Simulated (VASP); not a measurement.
# The (0 0 1) face of CuRhO2: relaxation and electronic structure

How does the (0 0 1) face of CuRhO2 behave as a surface? The start is a cell from a database of measured crystal structures.

Program: VASP 6.6.1. Level of theory: PBEsol, no spin polarisation; plane waves and PAW (Rh, Cu, O), in the first sound run; inputs show where later runs differ. Results are calculated unless marked as measured.

The database entry behind the starting cell differs from later determinations by our own check (c about 0.4 % long), so it need not match the best structure at ambient conditions.

## 1. Set-up

It takes space group R-3m (No. 166, trigonal). The conventional cell has a = 3.075 Å, b = 3.075 Å, c = 17.165 Å, α = 90.00°, β = 90.00°, γ = 120.00°. Rh has 6 O at 2.02 Å nearest. Cu has 2 O at 1.91 Å nearest. Nearest to O lie 1 Cu at 1.91 Å and 3 Rh at 2.02 Å. Farther neighbours and most contacts between anions are not listed.

Structure file:

```cif
data_structure
_symmetry_space_group_name_H-M 'P 1'
_symmetry_Int_Tables_number 1
_cell_length_a 5.9908
_cell_length_b 5.9908
_cell_length_c 5.9908
_cell_angle_alpha 29.742
_cell_angle_beta 29.742
_cell_angle_gamma 29.742
_cell_volume 46.85
loop_
_atom_site_label
_atom_site_type_symbol
_atom_site_fract_x
_atom_site_fract_y
_atom_site_fract_z
_atom_site_occupancy
Rh1 Rh 0.50000 0.50000 0.50000 1
Cu2 Cu 0.00000 0.00000 0.00000 1
O3 O 0.88900 0.88900 0.88900 1
O4 O 0.11100 0.11100 0.11100 1
```

## 2. The bulk reference

The surface energy counts from the bulk crystal, run with the slab's cutoff and functional on a dense mesh.

INCAR

```
SYSTEM = CuRhO2
PREC = Normal
ENCUT = 400
EDIFF = 1E-05
NELM = 120
ISMEAR = 0
SIGMA = 0.05
LREAL = .FALSE.
ALGO = Fast
GGA = PS
NBANDS = 22
LORBIT = 11
LWAVE = .FALSE.
LCHARG = .FALSE.
KPAR = 2
```

POSCAR

```
CuRhO2
1.0
    1.5375000000      0.8876760389      5.7216666667
   -1.5375000000      0.8876760389      5.7216666667
    0.0000000000     -1.7753520778      5.7216666667
Rh Cu O
1 1 2
Direct
    0.5000000000      0.5000000000      0.5000000000
    0.0000000000      0.0000000000      0.0000000000
    0.8890000000      0.8890000000      0.8890000000
    0.1110000000      0.1110000000      0.1110000000
```

KPOINTS

```
Automatic mesh
0
Gamma
15 15 15
0 0 0
```

Potentials, in the order of the species: Rh, Cu and O (PBE family, release 64).

The run is started by

```
$ mpirun -np 2 vasp_std
```

Log:

```text
[banner, memory and clock lines left out]
running    2 mpi-ranks, on    1 nodes
 distrk:  each k-point on    1 cores,    2 groups
 distr:  one band on    1 cores,    1 groups

 POSCAR found type information on POSCAR RhCuO
 POSCAR found :  3 types and       4 ions
|                                                                             |
|               ----> ADVICE to this user running VASP <----                  |
|                                                                             |
|     You enforced a specific xc type in the INCAR file but a different       |
|     [... a line on the potential file left out ...]
|     I HOPE YOU KNOW WHAT YOU ARE DOING!                                     |
|                                                                             |

 LDA part: xc-table for (Slater+PW92), standard interpolation
 POSCAR, INCAR and KPOINTS ok, starting setup
 FFT: planning ... GRIDC
 FFT: planning ... GRID_SOFT
 FFT: planning ... GRID
 WAVECAR not read
 entering main loop
       N       E                     dE             d eps       ncg     rms          rms(c)
DAV:   1     0.242966703263E+03    0.24297E+03   -0.13649E+04 15580   0.153E+03
DAV:   2    -0.578743253590E+01   -0.24875E+03   -0.22795E+03 16434   0.358E+02
DAV:   3    -0.288226690689E+02   -0.23035E+02   -0.21988E+02 18514   0.120E+02
DAV:   4    -0.294845491941E+02   -0.66188E+00   -0.66024E+00 17066   0.200E+01
DAV:   5    -0.295083712292E+02   -0.23822E-01   -0.23818E-01 21236   0.388E+00    0.293E+01
RMM:   6    -0.277237846060E+02    0.17846E+01   -0.27374E+01 18406   0.668E+01    0.155E+01
RMM:   7    -0.255308967860E+02    0.21929E+01   -0.11581E+01 17821   0.427E+01    0.103E+01
RMM:   8    -0.255195021856E+02    0.11395E-01   -0.65691E-01 18294   0.868E+00    0.539E+00
RMM:   9    -0.254178332564E+02    0.10167E+00   -0.30184E-01 18524   0.728E+00    0.802E-01
RMM:  10    -0.254167870689E+02    0.10462E-02   -0.10219E-01 19924   0.291E+00    0.482E-01
RMM:  11    -0.254170620411E+02   -0.27497E-03   -0.24725E-02 20190   0.111E+00    0.243E-01
RMM:  12    -0.254177290064E+02   -0.66697E-03   -0.44994E-03 18889   0.753E-01    0.275E-01
RMM:  13    -0.254166956978E+02    0.10333E-02   -0.36931E-03 18752   0.731E-01    0.593E-02
RMM:  14    -0.254167377089E+02   -0.42011E-04   -0.93008E-04 18620   0.180E-01    0.561E-02
RMM:  15    -0.254167499728E+02   -0.12264E-04   -0.14415E-04 17095   0.839E-02    0.552E-02
RMM:  16    -0.254167507677E+02   -0.79495E-06   -0.22668E-05 11972   0.393E-02
   1 F= -.25416751E+02 E0= -.25416751E+02  d E =-.553651E-16
```

Elapsed: 6 min, on 2 MPI ranks of AMD EPYC 7R43, shared host; peak memory 0.67 GiB.

The logs omit lines about the potential files and the build; timing stands in the text.

Parts of OUTCAR (step 2):

```text
ion  position               nearest neighbor table
   1  0.500  0.500  0.500-   4 2.02   4 2.02   3 2.02   3 2.02   4 2.02   3 2.02
   2  0.000  0.000  0.000-   3 1.91   4 1.91
   3  0.889  0.889  0.889-   2 1.91   1 2.02   1 2.02   1 2.02
   4  0.111  0.111  0.111-   2 1.91   1 2.02   1 2.02   1 2.02

  LATTYP: Found a trigonal (rhomboedric) cell.
 ALAT       =     5.9907716068
 COS(alpha) =     0.8682669585

 Subroutine GETGRP returns: Found 12 space group operations
 (whereof 12 operations were pure point group operations)

The static configuration has the point symmetry D_3d.

 Found    344 irreducible k-points:

   k-points           NKPTS =    344   k-points in BZ     NKDIM =    344   number of bands    NBANDS=     22

   dimension x,y,z NGX =    30 NGY =   30 NGZ =   30
   dimension x,y,z NGXF=    60 NGYF=   60 NGZF=   60

   ENCUT  =  400.0 eV  29.40 Ry    5.42 a.u.   9.77  9.77  9.77*2*pi/ulx,y,z

   NELECT =      32.0000    total number of electrons

 k-points in reciprocal lattice and weights: Automatic mesh
   0.00000000  0.00000000  0.00000000       0.000
   0.06666667 -0.00000000  0.00000000       0.002
   0.13333333 -0.00000000  0.00000000       0.002
   0.20000000  0.00000000  0.00000000       0.002
   0.26666667 -0.00000000  0.00000000       0.002
   0.33333333 -0.00000000  0.00000000       0.002
   0.40000000 -0.00000000  0.00000000       0.002
   0.46666667 -0.00000000  0.00000000       0.002
   0.06666667  0.06666667  0.00000000       0.002
[...]
0.46666667  0.46666667  0.46666667       0.001
  -0.46666667  0.46666667  0.46666667       0.002

 average (electrostatic) potential at core
       1 -67.3507       2 -64.3892       3 -70.5246       4 -70.5246

 E-fermi :   6.2511

 k-point     1 :       0.0000    0.0000    0.0000
  band No.  band energies     occupation
    ...
     12       4.0751      2.00000
     13       4.0751      2.00000
     14       4.3657      2.00000
     15       4.3657      2.00000
     16       5.3521      2.00000
     17       7.7012      0.00000
     18       9.1502      0.00000
     19       9.1502      0.00000
     20      12.3705      0.00000
     21      14.1759      0.00000
    ...

 k-point     2 :       0.0667   -0.0000    0.0000
  band No.  band energies     occupation
    ...
     12       4.0744      2.00000
     13       4.0835      2.00000
     14       4.4456      2.00000
     15       4.5038      2.00000
     16       5.3637      2.00000
     17       7.7575      0.00000
     18       8.9770      0.00000
     19       9.1025      0.00000
     20      12.5719      0.00000
     21      14.2773      0.00000
    ...

 k-point     3 :       0.1333   -0.0000    0.0000
  band No.  band energies     occupation
    ...
     12       4.0541      2.00000
     13       4.1053      2.00000
     14       4.6251      2.00000
     15       4.8298      2.00000
     16       5.4000      2.00000
     17       7.8774      0.00000
     18       8.6182      0.00000
     19       8.9863      0.00000
     20      13.0533      0.00000
     21      14.5804      0.00000
    ...

  Total       -0.9116657     -0.9116657     -3.5935913      0.0000000     -0.0000000      0.0000000
  in kB      -31.1747349    -31.1747349   -122.8841422      0.0000000     -0.0000000      0.0000000
  external PRESSURE =     -61.7445373 kB  Pullay stress =       0.0000000 kB

  energy-cutoff  :      400.00
  volume of cell :       46.85
      direct lattice vectors                 reciprocal lattice vectors
     1.537500000  0.887676039  5.721666667     0.325203252  0.187756185  0.058258083
    -1.537500000  0.887676039  5.721666667    -0.325203252  0.187756185  0.058258083
     0.000000000 -1.775352078  5.721666667     0.000000000 -0.375512370  0.058258083

 POSITION                                       TOTAL-FORCE (eV/Angst)
 -----------------------------------------------------------------------------------
      0.00000      0.00000      8.58250         0.000000      0.000000      0.000000
      0.00000      0.00000      0.00000         0.000000      0.000000      0.000000
      0.00000      0.00000     15.25969         0.000000     -0.000000      1.272774
      0.00000      0.00000      1.90532         0.000000      0.000000     -1.272774
 -----------------------------------------------------------------------------------
    total drift:                               -0.000000      0.000000     -0.000000

  FREE ENERGIE OF THE ION-ELECTRON SYSTEM (eV)
  ---------------------------------------------------
  free  energy   TOTEN  =       -25.4167507677 eV

  energy  without entropy=      -25.4167507677  energy(sigma->0) =      -25.41675077

 total charge
# of ion       s       p       d       tot
------------------------------------------
    1        0.429   0.698   7.419   8.547
    2        0.412   0.266   9.198   9.875
    3        1.573   3.434   0.000   5.007
    4        1.573   3.434   0.000   5.007
--------------------------------------------------
tot          3.987   7.833  16.617  28.437

[... 3 further parts left out ...]
```

This run has no spin polarisation, so a moment on Rh and Cu, if there is one, isn't seen. The gap is read on the k-mesh alone, so it is an upper bound where the band edges lie off the mesh. LASPH is off, so gradient terms of the non-spherical density inside the spheres are left out; for open d or f shells this can shift gaps and moments. The PAW data sets were made with PBE, which is usual practice but a small mismatch for other functionals.

Numbers from this step:

```
electronic cycles                               : 16
electrons                                       : 32
free energy (TOTEN)                             : -25.42 eV
Fermi energy                                    : 6.251 eV
labelled metallic, from the levels on this mesh : no
gap on the k-mesh                               : 0.6216 eV
least direct gap on the k-mesh                  : 1.002 eV
```

Force by atom:

| atom | x (eV/Å) | y (eV/Å) | z (eV/Å) | size |
| --- | --- | --- | --- | --- |
| Rh1 | 0.00 | 0.00 | 0.00 | 0.00 |
| Cu2 | 0.00 | 0.00 | 0.00 | 0.00 |
| O3 | 0.00 | 0.00 | 1.27 | 1.27 |
| O4 | 0.00 | 0.00 | -1.27 | 1.27 |

The bulk cell was not relaxed and keeps forces of up to 1.27 eV/Å. A relaxed slab gains this strain too, so surface energies counted from it come out too low.

Energy at zero smearing: -25.41675 eV.

## A fault in the set-up: the electronic cycle stopped too early and LASPH was left off

The electronic cycle of the single point in step 2 ended like this:

```text
RMM:  14    -0.254167377089E+02   -0.42011E-04   -0.93008E-04 18620   0.180E-01    0.561E-02
RMM:  15    -0.254167499728E+02   -0.12264E-04   -0.14415E-04 17095   0.839E-02    0.552E-02
RMM:  16    -0.254167507677E+02   -0.79495E-06   -0.22668E-05 11972   0.393E-02
```

It met EDIFF = 1e-05 eV while the density's residual, rms(c) in the last column, was still 0.0055. EDIFF only tests the change in energy from one step to the next, and that can pause while the density is still moving.

The input of the same run doesn't set LASPH, which is off by default. Inside the PAW spheres, exchange and correlation then miss part of what the density's non-spherical shape contributes. That usually matters most for d and f shells, such as those of Rh and Cu, and VASP doesn't warn of it.

The rerun has a tighter EDIFF and turns LASPH on. Its thresholds are tighter too, and the first input is also run with tightened thresholds, to tell their effect from the setting's. Changes to INCAR:

```diff
-EDIFF = 1E-05
+EDIFF = 1E-09
-NELM = 120
+NELM = 300
-KPAR = 2
+KPAR = 4
+LASPH = .TRUE.
```

KPAR shares the k points among the ranks. Started by `mpirun -np 4 vasp_std`, it ends with:

```text
RMM:  28    -0.254397359048E+02    0.54897E-08   -0.16325E-09 10795   0.429E-04    0.297E-04
WARNING in EDDRMM: call to ZHEGV failed, returncode =   8  4     22
RMM:  29    -0.254397358986E+02    0.62041E-08   -0.14268E-09 10089   0.486E-04    0.152E-04
RMM:  30    -0.254397358986E+02    0.36380E-11   -0.46564E-10  9626   0.230E-04
   1 F= -.25439736E+02 E0= -.25439736E+02  d E =-.148449E-16
```

Before and after:

| run | EDIFF (eV) | last rms(c) | LASPH | gap (eV) | direct gap (eV) | pressure (GPa) | largest force (eV/Å) | wall time |
| --- | --- | --- | --- | --- | --- | --- | --- | --- |
| first run | 1e-05 | 5.5e-03 | off | 0.622 | 1.002 | -6.17 | 1.273 | 6 min |
| tighter thresholds | 1e-08 | 1.9e-04 | off | 0.622 | 1.002 | -5.61 | 1.271 | 64 s |
| test | 1e-08 | 2.4e-04 | on | 0.642 | 1.021 | -5.65 | 1.280 | 63 s |
| rerun | 1e-09 | 1.5e-05 | on | 0.642 | 1.021 | -5.64 | 1.280 | 84 s |

The last two rows agree within 0.001 eV, 0.01 GPa and 0.001 eV/Å, so these results are converged in these settings to about that. The first run was on 2 MPI ranks of AMD EPYC 7R43 (Zen 3), shared host. The new runs used another build of VASP 6.6.1, on 4 MPI ranks of AMD EPYC (Zen 3) in a virtual machine, shared host.

The pressure goes from -6.17 to -5.64 GPa. The second row already has most of that change, so it comes mainly from how the first run was converged. Single force components change by up to 0.007 eV/Å. These values supersede the first ones. Other numbers and conclusions above still rest on the first settings, and may be off too.

(Continued in part 2 of 4.)

[Lines on the potential files, build, host, timing and source positions are cut from VASP's logs without a mark.]

[Logs are printed without paths, hosts, clocks, repeated set-up lines and the standing remarks that a program may print on its own settings, such as how far it seeks lower states.]

[Hosts, paths, dates, database ids (printed as entryN), source tags and the programs' standing remarks are cut or masked in the printed files.]

[In band tables of VASP the shares of atoms and orbitals are scaled to a sum of 1 inside the atoms' spheres.]

[Runs that stopped without an error message from VASP are left out.]
